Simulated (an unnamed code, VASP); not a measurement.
# Cross-check of ZnAg (Ag-Zn-Zn-Ag stack, (100) layers) between VASP and the unnamed code

Aim: how closely do two programs agree when they are given the same cell, functional and k mesh? The cell is taken from a series of runs on this material, whose earlier steps may have relaxed, scaled, displaced or heated it; both programs get it as it stands.

Main program and level: unnamed code; plane waves, with VASP 6.6.1 beside it; PBEsol.

## Step 1: The structure

The cell holds 4 atoms: 2 Ag and 2 Zn. Cell: a = 2.766 Å, b = 2.766 Å, c = 35.577 Å, α = 90.0°, β = 90.0°, γ = 90.0°. It derives from ZnAg. Vacuum lies along c.

## Step 2: unnamed code: zone-centre phonons, PBEsol

The unnamed code runs on its PAW soft_1 files.

Second derivatives magnify differences that forces hide, and they need a tight electronic threshold.

input.yaml

```yaml
crystal:
  lattice:
    - [2.7662764227, 0.0, 0.0]
    - [0.0, 2.7662764227, 0.0]
    - [0.0, 0.0, 35.5773943932]
  atoms:
    - { symbol: Ag, position: [0.0, 0.0, 0.1585802829] }
    - { symbol: Zn, position: [0.5, 0.5, 0.2117228436] }
    - { symbol: Zn, position: [0.0, 0.0, 0.2629802731] }
    - { symbol: Ag, position: [0.5, 0.5, 0.3161228338] }
  periodic: [true, true, false]
kpoints:
  mp_grid: { grid: [6, 6, 1] }
hamiltonian:
  xc: pbesol
  pseudopotentials: { kind: paw, paw: { folder: soft_1 }, xc_functional: pbe }
scf:
  occupations: { method: methfessel_paxton, width: 0.2 }
output:
  eigenvalues: true
phonons:
  method: dfpt
  qmesh: [2, 2, 1]
  temperatures: { t_max: 1000, t_step: 50 }
  qpath:
    path: [[0.0, 0.0, 0.0], [0.0, 0.5, 0.0], [0.5, 0.5, 0.0], [0.0, 0.0, 0.0]]
    npoints: 10
```

The run is started by

```bash
$ dft run input.yaml --threads 4 --pin off --max-ram 12288MiB --backend cpu --events-out ev --progress --plain --runs-dir out
```

Numbers of over 12 decimals in the logs are rounded to 6 here.

What it wrote:

```text
Warning: crystal.symmetry: narrowed to the stabiliser of the run's FFT grids — unitary ops 16 → 8. A phonons.method: dfpt run fills in the rows of the dynamical matrix that it does not solve by its symmetry operations, which is exact only for operations that map its FFT grids onto themselves: filled in by any other, the frequencies could depend on the order in which like atoms are typed, or, by more than the grids' own error, on where the crystal sits among the grids' points. Excluded: 8 operations. The run can therefore solve more perturbations, solve them on more k-points, or both, and cost more. [rest of the remark cut]
Engine: dft, aarch64-unknown-linux-gnu
Pseudopotentials: kind: paw
Pseudopotential: Ag, paw, valence charge 19, recommended cutoff 420 eV (normal), soft_1/Ag.paw
Pseudopotential: Zn, paw, valence charge 12, recommended cutoff 420 eV (normal), soft_1/Zn.paw
Functional definition: PBEsol
  exchange = pbesol_x
  correlation = pbesol_c
Crystal: 4 atoms, lattice volume = 272.248 Å³
Basis set: ecut = 420 eV, 5443 PW (Γ), exchange–correlation on 40×40×480 points (8 copies of the dense FFT grid, shifted against one another)
Bands: 38, of which v1, the nominal top of the filled ones, is band 31 counted from 1 (30 counted from 0)
Symmetry: 16 space group operations
k-points: 10 of 36 (irreducible under 8 space group operations)
Non-local potential: Ag, projectors of the file, l = 0: 3, l = 1: 2, l = 2: 2, l = 3: 1
Non-local potential: Zn, projectors of the file, l = 0: 2, l = 1: 2, l = 2: 3, l = 3: 1
PAW form: soft (Blöchl's): semilocal exchange-correlation on the pseudo side does not see the compensation charge
PAW frozen core: Ag, regenerated for the run's functional, and the local potential with it (the file was generated under x = pbe(κ = 0.804, μ = 0.219515), c = pbe(β = 0.066725))
PAW frozen core: Zn, regenerated for the run's functional, and the local potential with it (the file was generated under x = pbe(κ = 0.804, μ = 0.219515), c = pbe(β = 0.066725))
PAW one-centre angular grid: Ag, 590 points (default); XC on 64 Gauss nodes
PAW one-centre angular grid: Zn, 590 points (default); XC on 64 Gauss nodes
Initial density: superposition of atomic densities (neutral atoms: chi_scale 0, normalization atom)
Initial wavefunctions: pseudopotential atomic-orbital guess
Functional: x = pbesol(κ = 0.804, μ = 0.123457), c = pbesol(β = 0.046)
SCF iter   1: F=—  HF=-21606.463072 eV  |F-HF|=—  |Δ(HF+E_count)|=         —  Δρ=3.45e-2  dr2=3.14e0  ethr=3.10e-3  ⟨swp⟩=14.2  Hψ=2934  notcnv=0
preconditioner: auto → LDOS  [insulator: Δε(μ)=0.329 eV  Ē_g=9.646 eV  σ=0.200 eV  W_gap=0.99  n_scr=24 (ndim 8)  ℏωp=15.3 eV  f_vac=0.735  D(μ)=0.56/eV (n_scr^D=6)  ε∞_Penn≈3.5  β→1.0]
SCF iter   2: F=—  HF=-21607.666635 eV  |F-HF|=—  |Δ(HF+E_count)|=    1.20e0  S|Δr|=    0.00e0  Δρ=5.67e-2  dr2=5.75e0  ethr=3.10e-3  ⟨swp⟩=4.2  Hψ=1114  notcnv=0  defer=21
SCF iter   3: F=—  HF=-21605.660422 eV  |F-HF|=—  |Δ(HF+E_count)|=    2.01e0  S|Δr|=    0.00e0  Δρ=1.70e-2  dr2=4.80e-1  ethr=3.10e-3  ⟨swp⟩=3.2  Hψ=988  notcnv=0  defer=19
SCF iter   4: F=—  HF=-21605.565067 eV  |F-HF|=—  |Δ(HF+E_count)|=   9.54e-2  S|Δr|=    0.00e0  Δρ=5.23e-3  dr2=5.77e-2  ethr=7.74e-4  ⟨swp⟩=2.2  Hψ=832  notcnv=0  defer=21
SCF iter   5: F=—  HF=-21605.547425 eV  |F-HF|=—  |Δ(HF+E_count)|=   1.76e-2  S|Δr|=    0.00e0  Δρ=1.10e-3  dr2=4.21e-3  ethr=9.31e-5  ⟨swp⟩=3.7  Hψ=954  notcnv=0  defer=21
SCF iter   6: F=—  HF=-21605.547257 eV  |F-HF|=—  |Δ(HF+E_count)|=   1.68e-4  S|Δr|=    0.00e0  Δρ=6.06e-4  dr2=7.85e-4  ethr=6.78e-6  ⟨swp⟩=3.0  Hψ=818  notcnv=0  defer=21
SCF iter   7: F=—  HF=-21605.547124 eV  |F-HF|=—  |Δ(HF+E_count)|=   1.32e-4  S|Δr|=    0.00e0  Δρ=1.51e-4  dr2=4.08e-5  ethr=1.27e-6  ⟨swp⟩=2.8  Hψ=760  notcnv=0  defer=21
SCF iter   8: F=—  HF=-21605.547107 eV  |F-HF|=—  |Δ(HF+E_count)|=   1.73e-5  S|Δr|=    0.00e0  Δρ=5.21e-5  dr2=5.79e-6  ethr=6.58e-8  ⟨swp⟩=4.0  Hψ=927  notcnv=0  defer=21
SCF iter   9: F=—  HF=-21605.547060 eV  |F-HF|=—  |Δ(HF+E_count)|=   4.72e-5  S|Δr|=    0.00e0  Δρ=7.89e-6  dr2=1.63e-7  ethr=9.34e-9  ⟨swp⟩=3.0  Hψ=837  notcnv=0  defer=20
SCF iter  10: F=—  HF=-21605.547060 eV  |F-HF|=—  |Δ(HF+E_count)|=   2.48e-7  S|Δr|=    0.00e0  Δρ=7.03e-6  dr2=7.92e-8  ethr=2.63e-10  ⟨swp⟩=3.7  Hψ=959  notcnv=0  defer=20
SCF iter  11: F=—  HF=-21605.547060 eV  |F-HF|=—  |Δ(HF+E_count)|=   5.24e-9  S|Δr|=    0.00e0  Δρ=1.03e-6  dr2=1.53e-9  ethr=1.28e-10  ⟨swp⟩=2.8  Hψ=703  notcnv=0  defer=20
SCF iter  12: F=—  HF=-21605.547060 eV  |F-HF|=—  |Δ(HF+E_count)|=   3.25e-9  S|Δr|=    0.00e0  Δρ=7.08e-8  dr2=1.30e-11  ethr=2.47e-12  ⟨swp⟩=3.2  Hψ=804  notcnv=0  defer=20
SCF iter  13: F=-21605.547060 eV  HF=-21605.547060 eV  |F-HF|=1.49e-10  |Δ(HF+E_count)|=  9.09e-10  S|Δr|=    0.00e0  Δρ=3.02e-8  dr2=1.62e-12  ethr=1.00e-12  ⟨swp⟩=22.5  Hψ=3452  notcnv=0
SCF 1 converged in 13 iterations: F = -21605.547060 eV  dr2 = 1.62e-12
  greatest PAW one-centre occupation: 1.001 electrons in one spin orbital (limit 2), on the Ag atom at site 3 (counted from 0), in its partial waves of l = 0
phonons: the bands overlap, so this run is a metal and interpolates without the dipole-dipole term. If the crystal is really an insulator or semiconductor, its LO-TO splitting is missing
NSCF: frozen V_eff on 10 k-points
NSCF: frozen V_eff on 16 k-points
DFPT response loops at q = (0, 0, 0) (fractional): preconditioner auto → none (partly filled bands, converged f_vac=0.736); β = 0.50; Broyden in place of MSR1
NSCF: frozen V_eff on 32 k-points
DFPT response loops at q = (0, -0.5, 0) (fractional): mixed as the last ones told, above
NSCF: frozen V_eff on 32 k-points
DFPT response loops at q = (-0.5, -0.5, 0) (fractional): mixed as the last ones told, above
SCF converged after 13 iterations
Stability not checked: this state was not tested for a lower state beside it, because cold or Methfessel-Paxton smearing, or corrected tetrahedra, fill the levels in a way that the test cannot read (fill_not_monotonic; see scf.lower_state_search)
Free energy (F): -21605.547060 eV
Harris-Foulkes:  -21605.547060 eV  (|F-HF|=1.49e-10)
Internal energy: -21605.551157 eV  (E = F + TS)
E sigma→0 (E₀):  -21605.548084 eV
Entropy (-TS):   0.004097 eV (1.024 meV/atom)
Fermi energy:    -4.667503 eV
Step filling:    the computed levels leave a gap of 0.2499 eV = 1.2 smearing widths at the electron count; against every level under it full and every level over it empty, smearing changes F+E_penalty+E_count by +4.799 meV and its σ→0 estimate by +3.775 meV
--- Per-component energies (eV) ---
  E_band       = -1588.054473
  E_kinetic    = 1231.572202
  E_local      = -291907.842865  (includes V_loc(G=0)·N_el)
  E_nonlocal   = 1705.275294
  E_hartree    = 144860.447068
  E_xc         = -471.997133
  E_vxc        = -504.904453  (∫ρ·V_xc dr)
  E_paw        = -11491.914402  (= ΣΔE_a)
  E_vpaw       = -1833.049215  (= ΣTr[D̂ρ^β])
  E_aug_tail   = 0.000182  (compensation charges beyond the density's cutoff)
  E_ewald      = 134466.668305
  E_core_change = 2.240192  (= ΣΔE_core)
  E_smearing   = 0.004097  (= −TS)
  E_closure    = 0.000000  (closes the sum)
  Σ components = -21605.547060   (vs F -21605.547060, Δ=0.00e0)
--- Band table (eV; the first three rows and the last of 10) ---
  k-point 0: bands = [... 27 lower, -8.3598, -8.1274, -7.8084, -7.8080, -5.6774, -3.9702, -0.2843 (-0.2964°), -0.0773 (-0.1179°), ... 3 higher]
  k-point 1: bands = [... 27 lower, -8.3275, -8.0499, -8.0461, -7.7163, -4.9234, -3.0328, 0.1916 (0.1851°), 0.3658 (0.3608°), ... 3 higher]
  k-point 2: bands = [... 27 lower, -8.2597, -8.2578, -8.2448, -6.3145, -4.4859, -2.9838, -0.9263, -0.8911, ... 3 higher]
  k-point 9: bands = [... 27 lower, -7.0686, -4.5598, -4.5598, -2.2170, -2.2170, -1.5485, -1.5485, 1.2419, ... 3 higher]
  ° read free of the cell's end (the report's vacuum.weakly_bound_levels)
--- Phonons (Γ-DFPT): 8 representative perturbations + reference (Σ response iterations 32) ---
  ASR residual: 8.618e-5 → 0.000e0 eV/Å²; symmetrization residual: 8.748e-6 eV/Å²
  The last average, over the group as it would stand without the narrowing to the FFT grids, took up to 4.936e-6 eV/Å² of the zone centre's force constants
  ASR residual per site (eV/Å²): 6.39e-5 8.62e-5 7.63e-5 5.77e-5
  Γ frequencies (cm⁻¹): 0.00 0.00 0.00 40.82 40.82 80.39 95.25 95.25 122.58 122.58 147.39 179.65
--- Phonons (arbitrary-q DFPT): 3 irreducible q on the 2×2×1 mesh ---
  q = [0.0000, 0.0000, 0.0000] (star 1, of the zone-centre solve; hermiticity 3.41e-6, symmetrization 9.40e-12, taken by the last average 9.63e-7): 0.00 0.00 0.00 40.82 40.82 80.39 95.25 95.25 122.58 122.58 147.39 179.65
  q = [0.0000, -0.5000, 0.0000] (star 2, 12 solved perturbations on 16 of 36 k-point pairs; hermiticity 3.32e-6, symmetrization 1.35e-7, taken by the last average 4.96e-7): 37.89 37.89 67.16 67.16 102.37 102.37 108.18 108.18 171.03 171.03 197.93 197.93
  q = [-0.5000, -0.5000, 0.0000] (star 1, 8 solved perturbations in 104 linear systems a pass and spin channel, the states on 16 of 36 k-point pairs; hermiticity 2.76e-6, symmetrization 3.15e-8, taken by the last average 9.24e-7): 78.60 78.60 105.36 105.36 119.23 119.23 146.63 146.63 169.62 169.62 185.81 185.81
  sum rule: each row above includes the acoustic sum rule's correction from the zone centre's row sums; it moved no ω² by more than (0.60 cm⁻¹)²
  mesh force constants: q→R imaginary residual 1.33e-17; ASR residual 8.618e-5 → 0.000e0 eV/Å²; symmetrization residual 2.665e-15 eV/Å²
  interpolated dispersion: 31 rows × 12 modes
  density of states and harmonic sums: on the 22×22×1 q-mesh, interpolated from the force constants of a 2×2×1 supercell (no non-analytic term)
  largest difference from the sums on the solved wave vectors: F 1.24e-1 eV, S 1.84e-4 and C_V 5.98e-5 eV/K
  zero-point energy: 0.085018 eV/cell   skipped modes (ω ≤ 0): 8, of them read as no rigid motion or as one in doubt: 5 (4.959e-2 modes/cell left out, lowest -13.17 cm⁻¹)   left out of the sums: 4.65e-3 of the cell's modes: C_V's classical limit lies that fraction below 3 k_B per atom; for a crystal, a wire or a layer, F and S can be off by more, and a phonons.interpolated_qmesh denser along its periods is the remedy for the sampling
```

Run time: 2.4 min. Hardware: 4 threads of Arm Neoverse V2, shared host; peak memory 1.1 GiB.

The column dr2 measures how far the density is from self-consistency, as an energy; F and HF (Harris–Foulkes) agree once it is small.

(Part 1 of 3 ends here.)

[Lines on the potential files, build, host, timing and source positions are cut from VASP's logs without a mark.]

[Logs are printed without paths, hosts, clocks, repeated set-up lines and the standing remarks that a program may print on its own settings, such as how far it seeks lower states.]

[Hosts, paths, dates, database ids (printed as entryN), source tags and the programs' standing remarks are cut or masked in the printed files.]

[VASP runs that did not converge can be left out without a line of their own.]
